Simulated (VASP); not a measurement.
# MgO (P-6m2) in VASP: a series of runs, part 2 of 2

VASP 6.6.1.

**3. Single point, LDA (strain -0.015 along x and y, +0.015 along z)**

INCAR

```
PREC     = Accurate       # precision mode
ENCUT    = 600            # plane-wave cutoff, eV
EDIFF    = 1E-6           # SCF threshold, eV
ISMEAR   = 0              # smearing method
SIGMA    = 0.05           # smearing width, eV
LREAL    = False          # projectors in reciprocal space
LASPH    = True           # aspherical terms in the spheres
NELM     = 120            # most SCF steps
ALGO     = Normal         # electronic algorithm
ISIF     = 2              # what is computed and relaxed
LWAVE    = False          # write WAVECAR
LCHARG   = False          # write CHGCAR
NBANDS   = 15             # bands
GGA_COMPAT= False
```

KPOINTS

```
regular mesh
0
Gamma
  9 9 8
```

POSCAR

```
MgO
1.0
    2.8939505899      0.0000000000      0.0000000000
   -1.4469752949      2.5062347281      0.0000000000
    0.0000000000      0.0000000000      2.7198752000
Mg O
1 1
Direct
    0.0000000000      0.0000000000      0.0000000000
    0.3333333333      0.6666666667      0.5000000000
```

Potentials or basis: VASP PAW LDA potentials, release 64 (Mg_sv, O).

Command:

```sh
$ cat potpaw_LDA.64/Mg_sv/POTCAR potpaw_LDA.64/O/POTCAR > POTCAR
$ mpirun -np 1 vasp_std > vasp.out
```

OUTCAR:

```text
PREC = Accurate
   ENCUT = 600
   EDIFF = 1E-6
   ISMEAR = 0
   LREAL = False
   LASPH = True
   NELM = 120
   ISIF = 2

 ion  position               nearest neighbor table
   1  0.000  0.000  0.000-
   2  0.333  0.667  0.500-

  LATTYP: Found a hexagonal cell.
 ALAT       =     2.8939505899
 C/A-ratio  =     0.9398485273

  Lattice vectors:

 A1 = (   2.8939505899,   0.0000000000,   0.0000000000)
 A2 = (  -1.4469752949,   2.5062347281,   0.0000000000)
 A3 = (   0.0000000000,   0.0000000000,   2.7198752000)

Analysis of symmetry for initial positions (statically):
=====================================================================
 Subroutine PRICEL returns:
 Original cell was already a primitive cell.

 Routine SETGRP: Setting up the symmetry group for a
 hexagonal supercell.

 Subroutine GETGRP returns: Found 12 space group operations
 (whereof 12 operations were pure point group operations)
 out of a pool of 24 trial point group operations.

The static configuration has the point symmetry D_3h.

Analysis of symmetry for dynamics (positions and initial velocities):
=====================================================================
 Subroutine PRICEL returns:
 Original cell was already a primitive cell.

 Routine SETGRP: Setting up the symmetry group for a
 hexagonal supercell.

 Subroutine GETGRP returns: Found 12 space group operations
 (whereof 12 operations were pure point group operations)
 out of a pool of 24 trial point group operations.

The dynamic configuration has the point symmetry D_3h.

 Subroutine INISYM returns: Found 12 space group operations
 (whereof 12 operations are pure point group operations),
 and found     1 'primitive' translations

----------------------------------------------------------------------------------------

                                     Primitive cell

  volume of cell :      19.7270

  direct lattice vectors                    reciprocal lattice vectors
     2.893950590  0.000000000  0.000000000     0.345548401  0.199502463  0.000000000
    -1.446975295  2.506234728  0.000000000     0.000000000  0.399004925  0.000000000
     0.000000000  0.000000000  2.719875200     0.000000000  0.000000000  0.367663928

  length of vectors
     2.893950590  2.893950590  2.719875200     0.399004925  0.399004925  0.367663928

  position of ions in fractional coordinates (direct lattice)
     0.000000000  0.000000000  0.000000000
     0.333333333  0.666666667  0.500000000

  ion indices of the primitive-cell ions
   primitive index   ion index
                 1           1
                 2           2

----------------------------------------------------------------------------------------

 KPOINTS: regular mesh

Automatic generation of k-mesh.
 Grid dimensions read from file:
 generate k-points for:    9    9    8

 Generating k-lattice:

  Cartesian coordinates                     Fractional coordinates (reciprocal lattice)
     0.038394267  0.022166940  0.000000000     0.111111111 -0.000000000  0.000000000
     0.000000000  0.044333881  0.000000000     0.000000000  0.111111111  0.000000000
     0.000000000  0.000000000  0.045957991     0.000000000  0.000000000  0.125000000

  Length of vectors
     0.044333881  0.044333881  0.045957991
[... 37 lines left out ...]
   number of dos      NEDOS =    301   number of ions     NIONS =      2
   total plane-waves  NPLWV =  13824
   dimension x,y,z NGX =    24 NGY =   24 NGZ =   24
   dimension x,y,z NGXF=    48 NGYF=   48 NGZF=   48
   ions per type =               1   1
   NGX,Y,Z   is equivalent  to a cutoff of  13.79, 13.79, 14.67 a.u.
   NGXF,Y,Z  is equivalent  to a cutoff of  27.57, 27.57, 29.34 a.u.
 SYSTEM =  unknown system
   PREC   = accura    normal or accurate (medium, high low for compatibility)
   ISTART =      0    job   : 0-new  1-cont  2-samecut
   ICHARG =      2    charge: 1-file 2-atom 10-const
   ISPIN  =      1    spin polarized calculation?
   LNONCOLLINEAR =      F non collinear calculations
   LSORBIT =      F    spin-orbit coupling
   LASPH  =      T    aspherical Exc in radial PAW
   ENCUT  =  600.0 eV  44.10 Ry    6.64 a.u.   5.78  5.78  5.43*2*pi/ulx,y,z
   NELM   =    120;   NELMIN=  2; NELMDL= -5     # of ELM steps
   EDIFF  = 0.1E-05   stopping-criterion for ELM
   LREAL  =      F    real-space projection
   EDIFFG = 0.1E-04   stopping-criterion for IOM
   NSW    =      0    number of steps for IOM
   IBRION =     -1    ionic relax: 0-MD 1-quasi-New 2-CG
   NFREE  =      0    steps in history (QN), initial steepest desc. (CG)
   ISIF   =      2    stress and relaxation
   ISYM   =      2    0-nonsym 1-usesym 2-fastsym
   POTIM  = 0.5000    time-step for ionic-motion
   TEBEG  =    0.0;   TEEND  =   0.0 temperature during run
   PSTRESS=    0.0 pullay stress
   NELECT =      16.0000    total number of electrons
   NUPDOWN=      -1.0000    fix difference up-down
   EMIN   =  10.00;   EMAX   =-10.00  energy-range for DOS
   EFERMI =   0.00;   METHOD = LEGACY
   ISMEAR =     0;   SIGMA  =   0.05  broadening in eV -4-tet -1-fermi 0-gaus
   EFERMI_NEDOS =   21; number of points for ismear=-14 and -15
   IALGO  =     38    algorithm
   IMIX   =      4    mixing-type and parameters
     AMIX     =   0.40;   BMIX     =  1.00
     AMIX_MAG =   1.60;   BMIX_MAG =  1.00
  volume/ion in A,a.u.               =       9.86        66.56
  Fermi-wavevector in a.u.,A,eV,Ry     =   1.526725  2.885092 31.713683  2.330890
  Thomas-Fermi vector in A             =   2.634719
   LORBIT       =      0    0 simple, 1 ext, 2 COOP (PROOUT), +10 PAW based schemes
   GGA     = CA    functional components
   LHFCALC =     F    Hartree Fock is set to
   AEXX    =    0.0000 exact exchange contribution
   IVDW    =     0    specifies the selected vdW correction
   LEPSILON=     F    determine dielectric tensor
   LRPA    =     F    only Hartree local field effects (RPA)
 non-spin polarized calculation
 Gauss-broadening in eV      SIGMA  =   0.05
  energy-cutoff  :      600.00
  volume of cell :       19.73
 maximum number of plane-waves:       667
 NGX is ok and might be reduce to    24
   NGX = 11   NGY = 11   NGZ = 11

 number of electron      15.9999988 magnetization

 Free energy of the ion-electron system (eV)
  ---------------------------------------------------
  ext. energy  EPLUGINS =         0.00000000
  ---------------------------------------------------
  free energy    TOTEN  =       -12.50573419 eV

  energy without entropy =      -12.50573419  energy(sigma->0) =      -12.50573419

 E-fermi :   3.2269     XC(G=0): -11.6349

 val. band max:        2.8423286872   @ k =   0.0000   0.0000   0.5000
 cond. band min:       5.8390146967   @ k =   0.0000   0.0000   0.0000
 fundamental gap:      2.9966860094
 Fermi energy:         3.2269340138

 k-point     1 :       0.0000    0.0000    0.0000
  band No.  band energies     occupation
      1     -69.5282      2.00000
      2     -37.0109      2.00000
      3     -37.0109      2.00000
      4     -36.9434      2.00000
      5     -14.3786      2.00000
      6       2.1569      2.00000
      7       2.3828      2.00000
      8       2.3828      2.00000
      9       5.8390      0.00000
     10      14.3752      0.00000
     11      18.6808      0.00000
     12      18.6808      0.00000
     13      22.9237      0.00000
     14      23.0512      0.00000
[... 401 lines left out ...]
      2     -37.0718      2.00000
      3     -37.0647      2.00000
      4     -36.9464      2.00000
      5     -12.9480      2.00000
      6      -0.7231      2.00000
      7      -0.7084      2.00000
      8       2.0258      2.00000
      9      10.9637      0.00000
     10      14.3953      0.00000
     11      14.7539      0.00000
     12      19.7501      0.00000
     13      20.0687      0.00000
     14      24.5310      0.00000
     15      26.3074      0.00000

 [... further k-points ...]

------------------------ aborting loop because EDIFF is reached ----------------------------------------

  FORCE on cell =-STRESS in cart. coord.  units (eV):
  Direction    XX          YY          ZZ          XY          YZ          ZX
  --------------------------------------------------------------------------------------
  -------------------------------------------------------------------------------------
  Total       -0.3021324     -0.3021324     -2.3406092     -0.0000000     -0.0000000      0.0000000
  in kB      -24.5383922    -24.5383922   -190.0980519     -0.0000000     -0.0000000      0.0000000
  external PRESSURE =     -79.7249455 kB  Pullay stress =       0.0000000 kB

 VOLUME and BASIS-vectors are now :
 -----------------------------------------------------------------------------
  energy-cutoff  :      600.00
  volume of cell :       19.73
      direct lattice vectors                 reciprocal lattice vectors
     2.893950590  0.000000000  0.000000000     0.345548401  0.199502463  0.000000000
    -1.446975295  2.506234728  0.000000000     0.000000000  0.399004925  0.000000000
     0.000000000  0.000000000  2.719875200     0.000000000  0.000000000  0.367663928

 POSITION                                       TOTAL-FORCE (eV/Angst)
 -----------------------------------------------------------------------------------
      0.00000      0.00000      0.00000         0.000000      0.000000      0.000000
     -0.00000      1.67082      1.35994        -0.000000      0.000000      0.000000
 -----------------------------------------------------------------------------------
    total drift:                                0.000000     -0.000000     -0.000000

  FREE ENERGIE OF THE ION-ELECTRON SYSTEM (eV)
  ---------------------------------------------------
  free  energy   TOTEN  =       -12.5057341897 eV

  energy  without entropy=      -12.5057341897  energy(sigma->0) =      -12.50573419
```

Wall time 9.2 s (1 thread of Intel Xeon Platinum 8375C at 2.90GHz (Ice Lake), shared host); peak memory 0.13 GiB.

Results:

| Property | Result |
| --- | --- |
| Free energy | -12.5057 eV |
| Pressure | -8.0 GPa |
| Band gap on the k mesh | 3.00 eV, indirect (least direct gap 3.46 eV) |

Stress tensor (GPa, compression positive):
```
 -2.45   0.00   0.00
  0.00  -2.45   0.00
  0.00   0.00 -19.01
```

Levels at points of the mesh, in eV from the valence-band top:
```
           k point  band 4  band 5  band 6  band 7  band 8  band 9  band 10  band 11  band 12  band 13
(0.00, 0.00, 0.00)  -39.79  -17.22   -0.69   -0.46   -0.46    3.00    11.53    15.84    15.84    20.08
(0.00, 0.00, 0.50)  -39.84  -16.13   -5.58    0.00    0.00    8.46     8.79    17.49    17.49    18.71
```

Caveat: the cell differs from its parent crystal (strain -0.015 along x and y, +0.015 along z); the cutoff is under 1.25 times the usual one of these potentials, so pressure, stress and relaxed cells hold a basis-set (Pulay) error.

**4. Single point, LDA (strain +0.000 along x and y, -0.015 along z)**

INCAR

```
SYSTEM = MgO
PREC = Accurate ; ENCUT = 600
EDIFF = 1E-6 ; ISMEAR = 0
SIGMA = 0.05 ; LREAL = .FALSE.
LASPH = .TRUE. ; NELM = 120
ALGO = Normal ; ISIF = 2
LWAVE = .FALSE. ; LCHARG = .FALSE.
GGA = CA ; NBANDS = 15
GGA_COMPAT = .FALSE.
```

KPOINTS

```
Automatic mesh
0
G
  9 9 8
  0 0 0
```

POSCAR

```
MgO
1.0
    2.9380209034      0.0000000000      0.0000000000
   -1.4690104517      2.5444007392      0.0000000000
    0.0000000000      0.0000000000      2.6394848000
Mg O
1 1
Direct
    0.0000000000      0.0000000000      0.0000000000
    0.3333333333      0.6666666667      0.5000000000
```

Command:

```sh
$ cat potpaw_LDA.64/Mg_sv/POTCAR potpaw_LDA.64/O/POTCAR > POTCAR
$ mpirun -np 1 vasp_std > vasp.out
```

Run time: 12 s. Hardware: 1 thread of AMD EPYC 9R45 (Zen 5), shared host; peak memory 0.1 GiB.

It converged, with:

```
Free energy            : -12.5223 eV
Pressure               : -7.0 GPa
Band gap on the k mesh : 2.99 eV, indirect (least direct gap 3.37 eV)
```

Stress tensor (GPa, compression positive):
```
-9.49  0.00  0.00
 0.00 -9.49  0.00
 0.00  0.00 -1.98
```

Levels at points of the mesh, in eV from the valence-band top:
```tsv
k point	band 5	band 6	band 7	band 8	band 9	band 10	band 11	band 12
(0.00, 0.00, 0.00)	-17.35	-0.81	-0.81	-0.38	2.99	11.65	15.10	15.10
(0.00, 0.00, 0.50)	-16.12	-5.55	-0.25	-0.25	8.08	9.00	17.25	17.25
```

Caveat: the cell differs from its parent crystal (strain +0.000 along x and y, -0.015 along z); the cutoff is under 1.25 times the usual one of these potentials, so pressure, stress and relaxed cells hold a basis-set (Pulay) error. A k mesh can miss the band edges.

**5. Single point, LDA (strain -0.030 along x and y, -0.030 along z)**

INCAR

```
ALGO = Normal ; EDIFF = 1E-6
ENCUT = 600 ; GGA_COMPAT = F
ISIF = 2 ; ISMEAR = 0
LASPH = T ; LCHARG = F
LREAL = F ; LWAVE = F
NBANDS = 15 ; NELM = 120
PREC = Accurate ; SIGMA = 0.05
```

KPOINTS

```
k-points
0
Gamma
  9 9 8
```

POSCAR

```
MgO
1.0
    2.8498802763      0.0000000000      0.0000000000
   -1.4249401382      2.4680687170      0.0000000000
    0.0000000000      0.0000000000      2.5992896000
Mg O
1 1
Direct
    0.0000000000      0.0000000000      0.0000000000
    0.3333333333      0.6666666667      0.5000000000
```

Command:

```sh
$ cat potpaw_LDA.64/Mg_sv/POTCAR potpaw_LDA.64/O/POTCAR > POTCAR
$ mpirun -np 1 vasp_std > vasp.out
```

Run time: 20 s. Hardware: 1 thread of AMD EPYC 7R13 (Zen 3), shared host; peak memory 0.1 GiB.

The run converged. Its results:

```
Free energy            : -12.5356 eV
Pressure               : 4.4 GPa
Band gap on the k mesh : 3.69 eV, indirect (least direct gap 4.11 eV)
```

Stress tensor (GPa, compression positive):
```
3.53 0.00 0.00
0.00 3.53 0.00
0.00 0.00 6.05
```

Levels at points of the mesh, in eV from the valence-band top:
```tsv
k point	band 6	band 7	band 8	band 9	band 10	band 11
(0.00, 0.00, 0.00)	-0.68	-0.68	-0.42	3.69	11.91	16.06
(0.00, 0.00, 0.50)	-5.86	-0.11	-0.11	8.98	9.64	17.95
```

Caveat: the cell differs from its parent crystal (strain -0.030 along x and y, -0.030 along z); the cutoff is under 1.25 times the usual one of these potentials, so pressure, stress and relaxed cells hold a basis-set (Pulay) error. A k mesh can miss the band edges.

**6. The runs side by side**

```tsv
potentials or basis	cell	cutoff (eV)	second run	gap on the mesh (eV)	pressure (GPa)
VASP PAW LDA potentials, release 64 (Mg, O)	a = 3.026, b = 3.026, c = 2.720 Å, angles 90.0, 90.0, 120.0°, 2 atoms	520	-	2.34	-18.1
VASP PAW LDA potentials, release 64 (Mg_sv, O)	a = 2.894, b = 2.894, c = 2.720 Å, angles 90.0, 90.0, 120.0°, 2 atoms	600	valence_matched	3.00	-8.0
VASP PAW LDA potentials, release 64 (Mg_sv, O)	a = 2.938, b = 2.938, c = 2.639 Å, angles 90.0, 90.0, 120.0°, 2 atoms	600	valence_matched	2.99	-7.0
VASP PAW LDA potentials, release 64 (Mg_sv, O)	a = 2.850, b = 2.850, c = 2.599 Å, angles 90.0, 90.0, 120.0°, 2 atoms	600	valence_matched	3.69	4.4
```

Alike in all rows: task single point; level LDA; no spin polarisation; k mesh 9 × 9 × 8; smearing gaussian 0.05 eV.

Caveats: the cutoff is under 1.25 times the usual one of these potentials, so pressure, stress and relaxed cells hold a basis-set (Pulay) error (some runs).

Total energies depend on the potentials used, so only differences within one code and one set of settings carry meaning.

A second look at the settings:

A setting needs another look in some of the VASP runs behind these results. With these potentials the plane-wave cutoff is too low for an accurate stress. An incomplete basis shows most in the stress, where it acts as a false pressure (Pulay stress), and so also in a relaxed cell. The usual choice for stresses is about 1.3 times the largest ENMAX.

Each run in the table below was done again with the change shown and all else as before. No other runs are compared here.

| run | change | quantity | first run | second run |
| --- | --- | --- | --- | --- |
| MgO, LDA, 9×9×8 mesh, Mg_sv, input cell of 9.14 Å³ per atom | ENCUT 600 → 650 | pressure (GPa) | 4.37 | 3.99 |
| MgO, LDA, 9×9×8 mesh, Mg_sv, input cell of 9.87 Å³ per atom | ENCUT 600 → 650 | pressure (GPa) | -6.99 | -7.32 |
| MgO, LDA, 9×9×8 mesh, Mg_sv, input cell of 9.86 Å³ per atom | ENCUT 600 → 650 | pressure (GPa) | -7.97 | -8.30 |

As far as this setting goes, the second runs' values are the better ones. The other settings and the input cells are as before, and weren't tested. What the text above works out from the first values needs another look.

All runs used VASP 6.6.1, the later ones in a build with local bug fixes that don't change this comparison. The second runs took 5 s to 10 s each on one core of an Intel Xeon, on a shared host.
